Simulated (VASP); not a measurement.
# MoSe2: excitons from the Bethe-Salpeter equation, part 3 of 4

Aim: the optical spectrum of MoSe2 with the electron-hole interaction. The cell has space group P6_3/mmc. The start is a cell from a database of measured crystal structures.

VASP 6.6.1, plane waves and PAW; the level of theory is named at each step.

So far. Step 3 (Ground state): The cell has a gap of 0.763 eV on mesh and path and a pressure of -2.5 GPa, which holds the misfit of the given cell and coordinates with this functional, and any error of cutoff, mesh and data sets. Spin-orbit coupling is left out, which can shift or reorder these edges. Step 4 (Empty bands): WAVECAR now holds 280 bands for 52 electrons.

The database entry behind the starting cell has ideal inner coordinates that were not refined, so it need not match the best structure at ambient conditions.

### Step 5. G0W0

This step: G0W0 on LDA, no spin polarisation; plane waves and PAW (Mo_sv_GW, Se_GW) (VASP 6.6.1).

G0W0 keeps orbitals and screening fixed and shifts each of the lowest NBANDSGW levels once. LWAVE keeps the quasiparticle levels in WAVECAR, and the W files hold the screened interaction for the next step.

INCAR

```
SYSTEM = MoSe2
PREC = Accurate
ENCUT = 370
ISMEAR = 0
SIGMA = 0.01
LREAL = .FALSE.
GGA = CA
NBANDS = 280
LASPH = .TRUE.
ALGO = EVGW0
NELMGW = 1
ENCUTGW = 100
NOMEGA = 48
PRECFOCK = Fast
NBANDSGW = 40
LWAVE = .TRUE.
LCHARG = .FALSE.
```

POSCAR

```
MoSe2
1.0
    3.2880000000      0.0000000000      0.0000000000
   -1.6440000000      2.8474915276      0.0000000000
    0.0000000000      0.0000000000     12.9000000000
Mo Se
2 4
Direct
    0.6666666667      0.3333333333      0.7500000000
    0.3333333333      0.6666666667      0.2500000000
    0.6666666667      0.3333333333      0.3779812664
    0.3333333333      0.6666666667      0.8779812664
    0.6666666667      0.3333333333      0.1220187336
    0.3333333333      0.6666666667      0.6220187336
```

KPOINTS

```
Automatic mesh
0
Gamma
6 6 2
0 0 0
```

PAW data sets: Mo_sv_GW and Se_GW (LDA family, release 64).

The run is started by

```
mpirun -np 8 vasp_std
```

Output:

```text
[banner, memory and clock lines left out]
running    8 mpi-ranks, on    1 nodes
 distrk:  each k-point on    8 cores,    1 groups
 distr:  one band on    1 cores,    8 groups

 POSCAR found type information on POSCAR MoSe
 POSCAR found :  2 types and       6 ions
 [... a notice as in an earlier step ...]

|                                                                             |
|           W    W    AA    RRRRR   N    N  II  N    N   GGGG   !!!           |
|           W    W   A  A   R    R  NN   N  II  NN   N  G    G  !!!           |
|           W    W  A    A  R    R  N N  N  II  N N  N  G       !!!           |
|           W WW W  AAAAAA  RRRRR   N  N N  II  N  N N  G  GGG   !            |
|           WW  WW  A    A  R   R   N   NN  II  N   NN  G    G                |
|           W    W  A    A  R    R  N    N  II  N    N   GGGG   !!!           |
|                                                                             |
|     The default for ENCUTGWSOFT is different in this version of VASP.       |
|     please manually set ENCUTGWSOFT =100 in the INCAR file.                 |
|                                                                             |

 LDA part: xc-table for (Slater(with rela. corr.)+CA(PZ))
 , standard interpolation
 found WAVECAR, reading the header
 POSCAR, INCAR and KPOINTS ok, starting setup
 FFT: planning ... GRIDC
 FFT: planning ... GRID_SOFT
 FFT: planning ... GRID
 reading WAVECAR
 the WAVECAR file was read successfully
 initial charge from wavefunction
 available memory per node:     31.99 GB, setting MAXMEM to     32759

 The Fermi energy was updated, please check that it is located mid-gap
 values below the HOMO (VB) or above the LUMO (CB) will cause erroneous energies
 E-fermi :   6.8074

 calculate exact exchange contribution
 the WAVEDER file was read successfully
|                                                                             |
|           W    W    AA    RRRRR   N    N  II  N    N   GGGG   !!!           |
|           W    W   A  A   R    R  NN   N  II  NN   N  G    G  !!!           |
|           W    W  A    A  R    R  N N  N  II  N N  N  G       !!!           |
|           W WW W  AAAAAA  RRRRR   N  N N  II  N  N N  G  GGG   !            |
|           WW  WW  A    A  R   R   N   NN  II  N   NN  G    G                |
|           W    W  A    A  R    R  N    N  II  N    N   GGGG   !!!           |
|                                                                             |
|     Automatic setting of frequency mesh for GW failed. Frequency mesh       |
|     properly not suitable for determining QP energies. Consider             |
|     increasing number of kpoints.                                           |
|                                                                             |

energies w=
    0.000    0.000    0.916    0.000    1.828    0.000    2.732    0.000
    3.626    0.000    4.507    0.000    5.373    0.000    6.224    0.000
    7.058    0.000    7.878    0.000    8.682    0.000    9.473    0.000
   10.253    0.000   11.024    0.000   11.789    0.000   12.549    0.000
   13.309    0.000   14.071    0.000   14.838    0.000   15.615    0.000
   16.406    0.000   17.214    0.000   18.045    0.000   18.904    0.000
   19.798    0.000   20.734    0.000   21.720    0.000   22.766    0.000
   23.884    0.000   25.088    0.000   26.393    0.000   27.824    0.000
   29.404    0.000   31.170    0.000   33.160    0.000   35.434    0.000
   38.066    0.000   41.157    0.000   44.852    0.000   49.354    0.000
   54.972    0.000   62.183    0.000   71.781    0.000   85.173    0.000
  105.124    0.000  137.920    0.000  201.574    0.000  377.177    0.000
 responsefunction array rank=     296
 LDA part: xc-table for (Slater(with rela. corr.)+CA(PZ))
 , standard interpolation

 min. memory requirement per mpi rank    360.5 MB, per node   2883.6 MB

 allocating   6 responsefunctions rank=   296
 shmem allocating  48 responsefunctions rank=   296
 response function shared by NCSHMEM nodes    1
 Doing            6  frequencies on each core in blocks of           48
NQ=   1    0.0000    0.0000    0.0000,
|.........|.........|.........|.........|.........|.........|.........|.........
 performed       1264000 updates of chi_q(r,r)
[... 45 lines left out ...]
NQ=  13    0.3333    0.1667    0.5000,
|.........|.........|.........|.........|.........|.........|.........|.........
 performed      26330000 updates of chi_q(r,r)
 total number of BLAS operations      15956.40 Gflops
NQ=  14    0.3333    0.3333    0.5000,
|.........|.........|.........|.........|.........|.........|.........|.........
 performed      27818000 updates of chi_q(r,r)
 total number of BLAS operations      16863.55 Gflops
 resolving degeneracies of screened two electron integrals

 calculate QP shifts <psi_nk| G(iteration)W_0 |psi_nk>: iteration 1
 writing wavefunctions
 entering main loop
```

Run time: 7.1 min. Hardware: 8 MPI ranks of Intel Xeon 6975P-C (Granite Rapids), shared host; peak memory 3.1 GiB; 56 min of CPU time.

From OUTCAR (step 5):

```text
   k-points           NKPTS =     14   k-points in BZ     NKDIM =     72   number of bands    NBANDS=    280

   NELECT =      52.0000    total number of electrons

 E-fermi :   6.8074

 QP shifts <psi_nk| G(iteration)W_0 |psi_nk>: iteration 1
 for sc-GW calculations column KS-energies equals QP-energies in previous step
 and V_xc(KS)=  KS-energies - (<T + V_ion + V_H > + <T+V_H+V_ion>^1  + <V_x>^1)
 k-point   1 :       0.0000    0.0000    0.0000
  band No.  KS-energies  QP-energies   sigma(KS)   V_xc(KS)     V^pw_x(r,r')   Z            occupation Imag(sigma)
    ...
     23       4.7979       4.9999     -15.7689     -16.0360     -17.0560       0.7560       2.0000       0.2274
     24       5.2714       5.4678     -14.9436     -15.2046     -16.0407       0.7525       2.0000       0.2256
     25       5.6182       5.4545     -13.0909     -12.8793     -14.6731       0.7736       2.0000       0.2230
     26       6.4088       6.6787     -15.7359     -16.0951     -16.3319       0.7514       2.0000       0.1435
     27       8.8492       9.5751     -13.8810     -14.8321     -10.1833       0.7631       0.0000      -0.2882
     28       8.8492       9.5751     -13.8810     -14.8321     -10.1833       0.7631       0.0000      -0.2882
     29       8.9138       9.6315     -13.7845     -14.7238     -10.0516       0.7641       0.0000      -0.2935
     30       8.9138       9.6315     -13.7845     -14.7238     -10.0516       0.7641       0.0000      -0.2935
    ...

 k-point   2 :       0.1667    0.0000    0.0000
  band No.  KS-energies  QP-energies   sigma(KS)   V_xc(KS)     V^pw_x(r,r')   Z            occupation Imag(sigma)
    ...
     23       4.6974       4.6086     -13.5481     -13.4324     -15.1949       0.7672       2.0000       0.2514
     24       5.2905       5.5089     -15.2427     -15.5335     -16.3586       0.7511       2.0000       0.2239
     25       5.6207       5.4779     -13.0997     -12.9148     -14.6555       0.7728       2.0000       0.2187
     26       5.7482       5.9794     -15.3453     -15.6527     -16.2704       0.7523       2.0000       0.1882
     27       7.9449       8.6427     -13.7952     -14.7123     -10.2090       0.7609       0.0000      -0.2625
     28       8.2615       9.0773     -14.4233     -15.4919     -10.6379       0.7634       0.0000      -0.2676
     29       8.5218       9.2073     -14.0349     -14.9381     -10.4310       0.7589       0.0000      -0.2933
     30       8.5420       9.2651     -14.4769     -15.4341     -10.6780       0.7555       0.0000      -0.3151
    ...

[... 8 parts as in an earlier step ...]

[... 7 further parts left out ...]
```

Numbers from this step:

| Property | Result |
| --- | --- |
| quasiparticle gap on the mesh | 1.205 eV |
| smallest direct quasiparticle gap on the mesh | 1.895 eV |
| gap of the starting orbitals on the mesh | 0.7972 eV |

GW takes the gap from 0.797 to 1.205 eV. The mesh misses a band edge: at the starting level the path gave a gap 0.03 eV smaller. Spin-orbit coupling is left out. The value holds for 280 bands, ENCUTGW = 100 eV and this mesh, and isn't shown to be converged in them. VASP warns that the automatic setting of its frequency mesh failed and advises more k points, so the value is in doubt.

### Step 6. BSE, Tamm-Dancoff

This step: BSE on G0W0 on LDA, no spin polarisation; plane waves and PAW (Mo_sv_GW, Se_GW) (VASP 6.6.1).

The Bethe-Salpeter equation adds the screened attraction of electron and hole to the quasiparticle pairs; ANTIRES = 0 leaves out the coupling to antiresonant pairs.

INCAR

```
SYSTEM = MoSe2
PREC = Accurate
ENCUT = 370
ISMEAR = 0
SIGMA = 0.01
LREAL = .FALSE.
GGA = CA
NBANDS = 280
LASPH = .TRUE.
ALGO = BSE
NBANDSO = 5
NBANDSV = 4
OMEGAMAX = 25
NEDOS = 1000
CSHIFT = 0.1
PRECFOCK = Fast
LWAVE = .FALSE.
LCHARG = .FALSE.
ENCUTGW = 100
ANTIRES = 0
```

POSCAR is that of step 5.

KPOINTS is that of step 5.

The run is started by

```
mpirun -np 8 vasp_std
```

Output:

```text
[banner, memory and clock lines left out]
running    8 mpi-ranks, on    1 nodes
 distrk:  each k-point on    8 cores,    1 groups
 distr:  one band on    1 cores,    8 groups

 POSCAR found type information on POSCAR MoSe
 POSCAR found :  2 types and       6 ions
|                                                                             |
|           W    W    AA    RRRRR   N    N  II  N    N   GGGG   !!!           |
|           W    W   A  A   R    R  NN   N  II  NN   N  G    G  !!!           |
|           W    W  A    A  R    R  N N  N  II  N N  N  G       !!!           |
|           W WW W  AAAAAA  RRRRR   N  N N  II  N  N N  G  GGG   !            |
|           WW  WW  A    A  R   R   N   NN  II  N   NN  G    G                |
|           W    W  A    A  R    R  N    N  II  N    N   GGGG   !!!           |
|                                                                             |
|     For optimal performance we recommend to set                             |
|       NCORE = 2 up to number-of-cores-per-socket                            |
|     NCORE specifies how many cores store one orbital (NPAR=cpu/NCORE).      |
|     This setting can greatly improve the performance of VASP for DFT.       |
|     The default, NCORE=1 might be grossly inefficient on modern             |
|     multi-core architectures or massively parallel machines. Do your [...]  |
|     Unfortunately you need to use the default for GW and RPA                |
|     calculations (for HF NCORE is supported but not extensively tested      |
|     yet).                                                                   |
|                                                                             |

|                                                                             |
|           W    W    AA    RRRRR   N    N  II  N    N   GGGG   !!!           |
|           W    W   A  A   R    R  NN   N  II  NN   N  G    G  !!!           |
|           W    W  A    A  R    R  N N  N  II  N N  N  G       !!!           |
|           W WW W  AAAAAA  RRRRR   N  N N  II  N  N N  G  GGG   !            |
|           WW  WW  A    A  R   R   N   NN  II  N   NN  G    G                |
|           W    W  A    A  R    R  N    N  II  N    N   GGGG   !!!           |
|                                                                             |
|     The default for ENCUTGWSOFT is different in this version of VASP.       |
|     please manually set ENCUTGWSOFT =100 in the INCAR file.                 |
|                                                                             |

 LDA part: xc-table for (Slater(with rela. corr.)+CA(PZ))
 , standard interpolation
 found WAVECAR, reading the header
 POSCAR, INCAR and KPOINTS ok, starting setup
 FFT: planning ... GRIDC
 FFT: planning ... GRID_SOFT
 FFT: planning ... GRID
 reading WAVECAR
 the WAVECAR file was read successfully
 initial charge from wavefunction
 available memory per node:     30.58 GB, setting MAXMEM to     31310

 The Fermi energy was updated, please check that it is located mid-gap
 values below the HOMO (VB) or above the LUMO (CB) will cause erroneous energies
 E-fermi :   7.2810

 the WAVEDER file was read successfully
 responsefunction array rank=     296

 min. memory requirement per mpi rank    223.5 MB, per node   1788.0 MB

 Doing            0  frequencies on each core in blocks of            0
 Found all WFULLXXXX.tmp files
 reading now WFULL0001.tmp
 reading now WFULL0002.tmp
 reading now WFULL0003.tmp
 reading now WFULL0004.tmp
 reading now WFULL0005.tmp
 reading now WFULL0006.tmp
 reading now WFULL0007.tmp
 reading now WFULL0008.tmp
 reading now WFULL0009.tmp
 reading now WFULL0010.tmp
 reading now WFULL0011.tmp
 reading now WFULL0012.tmp
 reading now WFULL0013.tmp
 reading now WFULL0014.tmp
 parallelization over k-points
 Using distributed matrix
 Using distributed eigensolver
 allocating two-electron 4 orbital integral table    5    4    5    4
 BSE setting up matrix
 available memory per node:     30.36 GB, setting MAXMEM to     31087
 Calculate matrix elements of the BSE Hamiltonian:
 Workload is divided into blocks of two-electron 4 orbital integrals computed in
  parallel.
 Each block/integral has dimensions  of (   5,   4,   5,   4) orbitals
 Total number of blocks/integrals:                 2628
 Number of spins:                                     1
 Number of kpoints:                                  72
 Spin channel:                                        1
  Number of blocks of unoccupied bands:               1
  Number of blocks of occupied bands:                 1
 Number of rows/columns of blocks:                   72

                                                        Time (sec)
               Integrals                 Ranks       Real         CPU
  [         1 -        576/      2628]     8         1.01        0.00
  [       577 -       1152/      2628]     8         2.17        0.00
  [      1153 -       1728/      2628]     8         3.19        0.00
  [      1729 -       2304/      2628]     8         4.17        0.00
  [      2305 -       2592/      2628]     8         4.67        0.00
  [      2593 -       2628/      2628]     8         4.80        0.00

 BSE redistributing all elements
 BSE diagonalizing matrix PDSYEVX_ZHEEVX_DESC
 BSE calculating oscillator strength
```

Run time: 7 s. Hardware: 8 MPI ranks; peak memory 3 GiB; 51 s of CPU time.

From OUTCAR (step 6):

```text
   NELECT =      52.0000    total number of electrons

 E-fermi :   7.2810

[... 9 parts as in an earlier step ...]

[... 1 further part left out ...]
```

This step gave:

* lowest excitation: 1.709 eV

The imaginary dielectric function has structure finer than the step of the table below, so its rows give means over 0.5 eV, whole bins alone (the curve runs from 0 to 25 eV). Peaks (eV: height): xx 1.68: 12.9, 2.75: 16.6, 3.25: 26.9; yy 1.68: 12.9, 2.75: 16.6, 3.30: 26.9; zz 2.75: 11.1, 3.75: 5.62, 4.43: 5.71, 4.88: 4.61, 5.63: 5.16.

From 5 filled and 4 empty bands alone, without any pair above OMEGAMAX = 25 eV, so strength is missing wherever others contribute; lines are broadened by CSHIFT, which also makes the tail under the first line. The imaginary dielectric function by photon energy; means over each step:

| photon energy (eV) | xx | yy | zz |
| --- | --- | --- | --- |
| 0.5 | 0.163 | 0.163 | 0.0283 |
| 1.0 | 0.525 | 0.525 | 0.0691 |
| 1.5 | 5.21 | 5.21 | 0.160 |
| 2.0 | 7.19 | 7.19 | 0.840 |
| 2.5 | 13.6 | 13.6 | 4.23 |
| 3.0 | 16.8 | 16.7 | 6.02 |
| 3.5 | 18.3 | 18.3 | 4.12 |
| 4.0 | 7.91 | 7.90 | 3.25 |
| 4.5 | 6.54 | 6.54 | 4.01 |
| 5.0 | 3.07 | 3.06 | 3.36 |
| 5.5 | 1.90 | 1.88 | 2.94 |
| 6.0 | 0.687 | 0.545 | 1.57 |
| 6.5 | 0.217 | 0.199 | 0.198 |
| 7.0 | 0.114 | 0.109 | 0.0875 |
| 7.5 | 0.0770 | 0.0754 | 0.0523 |
| 8.0 | 0.0568 | 0.0559 | 0.0355 |
| 8.5 | 0.0437 | 0.0432 | 0.0258 |
| 9.0 | 0.0347 | 0.0343 | 0.0196 |
| 9.5 | 0.0281 | 0.0278 | 0.0154 |
| 10.0 | 0.0232 | 0.0230 | 0.0124 |
| 10.5 | 0.0194 | 0.0192 | 0.0102 |
| 11.0 | 0.0164 | 0.0163 | 0.00848 |
| 11.5 | 0.0141 | 0.0140 | 0.00716 |
| 12.0 | 0.0121 | 0.0120 | 0.00612 |
| 12.5 | 0.0105 | 0.0105 | 0.00526 |
| 13.0 | 0.00922 | 0.00916 | 0.00459 |
| 13.5 | 0.00815 | 0.00808 | 0.00401 |
| 14.0 | 0.00723 | 0.00714 | 0.00354 |
| 14.5 | 0.00644 | 0.00639 | 0.00314 |
| 15.0 | 0.00576 | 0.00571 | 0.00279 |
| 15.5 | 0.00517 | 0.00514 | 0.00250 |
| 16.0 | 0.00468 | 0.00464 | 0.00224 |
| 16.5 | 0.00425 | 0.00420 | 0.00202 |
| 17.0 | 0.00385 | 0.00382 | 0.00184 |
| 17.5 | 0.00350 | 0.00348 | 0.00167 |
| 18.0 | 0.00320 | 0.00319 | 0.00152 |
| 18.5 | 0.00294 | 0.00292 | 0.00139 |
| 19.0 | 0.00270 | 0.00269 | 0.00128 |
| 19.5 | 0.00250 | 0.00248 | 0.00118 |
| 20.0 | 0.00230 | 0.00228 | 0.00109 |

Some of the lowest 40 states alone, with states under 2.5 meV apart joined, scaled to the strongest line shown. Exciton lines, with heights relative to the strongest:

| position (eV) | lines merged | oscillator strength |
| --- | --- | --- |
| 1.709 | 4 | 100 |
| 1.881 | 4 | 25 |
| 1.915 | 4 | 0.0 |
| 2.028 | 4 | 2.1 |
| 2.204 | 1 | 0.0 |
| 2.211 | 1 | 5.6 |
| 2.266 | 2 | 24 |
| 2.268 | 3 | 0.0 |
| 2.282 | 1 | 0.0 |
| 2.291 | 3 | 0.0 |
| 2.294 | 2 | 34 |
| 2.300 | 1 | 0.0 |

The lowest excitation lies at 1.709 eV, -186 meV against the direct gap of these orbitals, a distance that this coarse mesh makes far too large. Peak heights aren't converged with the mesh, least of all at the onset.

### Going back to the frequency grid

Before these numbers are used, one warning in the log of the run of step 5 needs an answer:

```text
|     Automatic setting of frequency mesh for GW failed. Frequency mesh       |
|     properly not suitable for determining QP energies. Consider             |
|     increasing number of kpoints.                                           |
```

With NOMEGA = 48 and the range left to VASP, the grid reaches 377 eV, and near 10 eV its points lie 0.78 eV apart. Its first step, 0.92 eV, is too large beside a starting gap of 0.80 eV. The warning suggests more k points, but the grid itself can be refined on the same mesh. Unless CSHIFT is set, fewer frequencies also mean a wider broadening of the response, and a wide broadening shifts the quasiparticle levels.

The rerun takes more frequencies, sets the end of the grid's dense part (OMEGAMAX), and fixes CSHIFT so that grid and broadening can be tested one at a time. After a fresh ground state and empty bands, the GW step runs with these changes:

```diff
-NOMEGA = 48
+NOMEGA = 384
+MAXMEM = 1400
+OMEGAMAX = 30
+CSHIFT = 0.2
```

MAXMEM only caps each rank's memory. Started by `mpirun -np 14 vasp_std`, it gives these band edges in OUTCAR:

```text
 k-point   1 :       0.0000    0.0000    0.0000
  band No.  KS-energies  QP-energies   sigma(KS)   V_xc(KS)     V^pw_x(r,r')   Z            occupation Imag(sigma)
    ...
     26       6.4088       6.7095     -15.6874     -16.0951     -16.3319       0.7377       2.0000       0.0204
    ...
 k-point   5 :       0.1667    0.1667    0.0000
  band No.  KS-energies  QP-energies   sigma(KS)   V_xc(KS)     V^pw_x(r,r')   Z            occupation Imag(sigma)
    ...
     27       7.2060       7.7878     -13.9321     -14.7103     -10.4765       0.7477       0.0000      -0.0350
```

All runs of the test:

| run | NOMEGA | OMEGAMAX (eV) | CSHIFT (eV) | spacing near 10 eV (eV) | grid warning | gap (eV) | wall time |
| --- | --- | --- | --- | --- | --- | --- | --- |
| first run | 48 | default | default | 0.78 | yes | 1.205 | 7.1 min |
| the same again | 48 | default | default | 0.78 | yes | 1.205 | 12 min |
| test | 192 | 30 | 0.4 | 0.31 | no | 1.090 | 12 min |
| test | 192 | 30 | 0.2 | 0.31 | no | 1.078 | 9.8 min |
| rerun | 384 | 30 | 0.2 | 0.15 | no | 1.078 | 8.4 min |

Doubling the grid from 192 to 384 points moves the gap by under 1 meV, and the warning is gone. Halving the broadening from 0.4 to 0.2 eV moves it by 12 meV. That leaves about 0.02 eV of doubt from the frequency integration. The first run was on 8 MPI ranks of Intel Xeon 6975P-C (Granite Rapids), shared host. The new runs used another build of VASP 6.6.1, on 14 MPI ranks of AMD EPYC (Zen 4) in a virtual machine, shared host.

The Bethe-Salpeter steps read the quasiparticle levels and the screening, so they were run again on the new ones:

| step | lowest excitation, first (eV) | rerun (eV) | below the direct gap, first (eV) | below it, rerun (eV) | wall time |
| --- | --- | --- | --- | --- | --- |
| BSE, Tamm-Dancoff | 1.709 | 1.611 | 0.186 | 0.158 | 7 s → 9.2 s |
| triplet excitons | 1.679 | 1.583 | 0.216 | 0.187 | 4.6 s → 5.8 s |

The quasiparticle gap on this mesh is 1.08 eV, not 1.20 eV: the first grid put it 0.13 eV (12 %) too high. The GW correction to the starting gap is +0.28 eV in place of +0.41 eV. The smallest direct gap goes from 1.89 to 1.77 eV. Anything else that rests on VASP's first quasiparticle levels still carries the first grid's error. The reruns keep the bands, response cutoff and k mesh of the first, so they say nothing about convergence in those.

(Continued in part 4 of 4.)

[Lines on the potential files, build, host, timing and source positions are cut from VASP's logs without a mark.]

[Logs are printed without paths, hosts, clocks, repeated set-up lines and the standing remarks that a program may print on its own settings, such as how far it seeks lower states.]

[Hosts, paths, dates, database ids (printed as entryN), source tags and the programs' standing remarks are cut or masked in the printed files.]

[Pressures printed for these runs are not shown converged in the cutoff: they can be off by several GPa and have the wrong sign.]

[In band tables of VASP the shares of atoms and orbitals are scaled to a sum of 1 inside the atoms' spheres.]
